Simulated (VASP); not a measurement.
**BP: dielectric tensor with r2SCAN**

BP:

```
CELL_PARAMETERS angstrom
0.00000 2.33637 2.33637
2.33637 0.00000 2.33637
2.33637 2.33637 0.00000
ATOMIC_POSITIONS crystal
B 0.00000 0.00000 0.00000
P 0.25000 0.25000 0.25000
```

This cell differs from its parent crystal: strain +3.0%.

| Quantity | Value |
| --- | --- |
| Program | VASP 6.6.1 |
| Task | dielectric tensor |
| Functional | r2SCAN |
| Potentials or basis | VASP PAW PBE potentials, release 64 (B, P) |
| Cutoff | 520 eV |
| k mesh | 8 × 8 × 8 |
| Occupations | gaussian, width 0.01 eV |
| Spin | no spin polarisation |
| Dipole correction | no |
| Further INCAR settings | ALGO = Normal; EDIFF = 1e-08 |

* Band gap on the k mesh: 1.58 eV (least direct gap 3.52 eV)
* Electronic dielectric tensor (diagonal): 8.71
* Born charges (mean of the diagonal): B -0.15; P +0.15 e

Levels at points of the mesh, in eV from the valence-band top:
```
           k point  band 1  band 2  band 3  band 4  band 5  band 6  band 7  band 8
(0.00, 0.00, 0.00)  -15.47    0.00    0.00    0.00    3.52    3.52    3.52    6.64
(0.50, 0.00, 0.00)  -12.31   -8.87   -1.75   -1.75    3.60    4.97    4.97   10.58
(0.50, 0.50, 0.00)  -10.78   -8.66   -4.02   -4.02    1.70    1.99   12.21   12.21
```

Electronic dielectric tensor:
```
8.71 0.00 0.00
0.00 8.71 0.00
0.00 0.00 8.71
```

Born effective charge tensors (e):
atom 1, B
```
-0.15  0.00  0.00
 0.00 -0.15  0.00
 0.00  0.00 -0.15
```
atom 2, P
```
0.15 0.00 0.00
0.00 0.15 0.00
0.00 0.00 0.15
```

Dipole moments of the cell (e·Å, modulo the quantum; the electronic one includes what the last applied field induces): ionic 5.841, 5.841, 5.841; electronic 0.002, 0.002, 0.013

It took 20 min on 1 thread of Intel(R) Xeon(R) Platinum 8488C (Sapphire Rapids), with other jobs on the host, peak memory 0.28 GiB.

Caveat: the cell differs from its parent crystal (strain +3.0%). A k mesh can miss the band edges.

Checking the settings:

There is a warning in the output of the VASP run above:

```
One or more components of EFIELD_PEAD are too large for comfort. In
all probability, you are too near to the onset of Zener tunneling.
Possible SOLUTIONS:
) Choose a smaller electric field.
) Use a less dense grid of k-points.
```

The finite field is too strong for this gap and k mesh. Near the onset of Zener tunnelling the polarised state is no longer stable, and the response needn't be linear. A weaker field also needs a tight EDIFF, as the signal shrinks with it.

The run was repeated with this line in the INCAR, all else as before:

```
EFIELD_PEAD = 0.002 0.002 0.002
```

The warning no longer appears.

|  | first run | second run |
| --- | --- | --- |
| electronic dielectric constant, mean of the diagonal | 8.71 | 8.69 |

Here the values hardly move, which could only be known by checking.

Both runs used VASP 6.6.1, the later one in a build with local bug fixes. The second took 13 min on one core of an Intel Xeon Platinum 8375C, on a shared host.

The run was launched with:

```sh
cat potpaw_PBE.64/B/POTCAR potpaw_PBE.64/P/POTCAR > POTCAR
mpirun -np 1 vasp_std > vasp.out
```
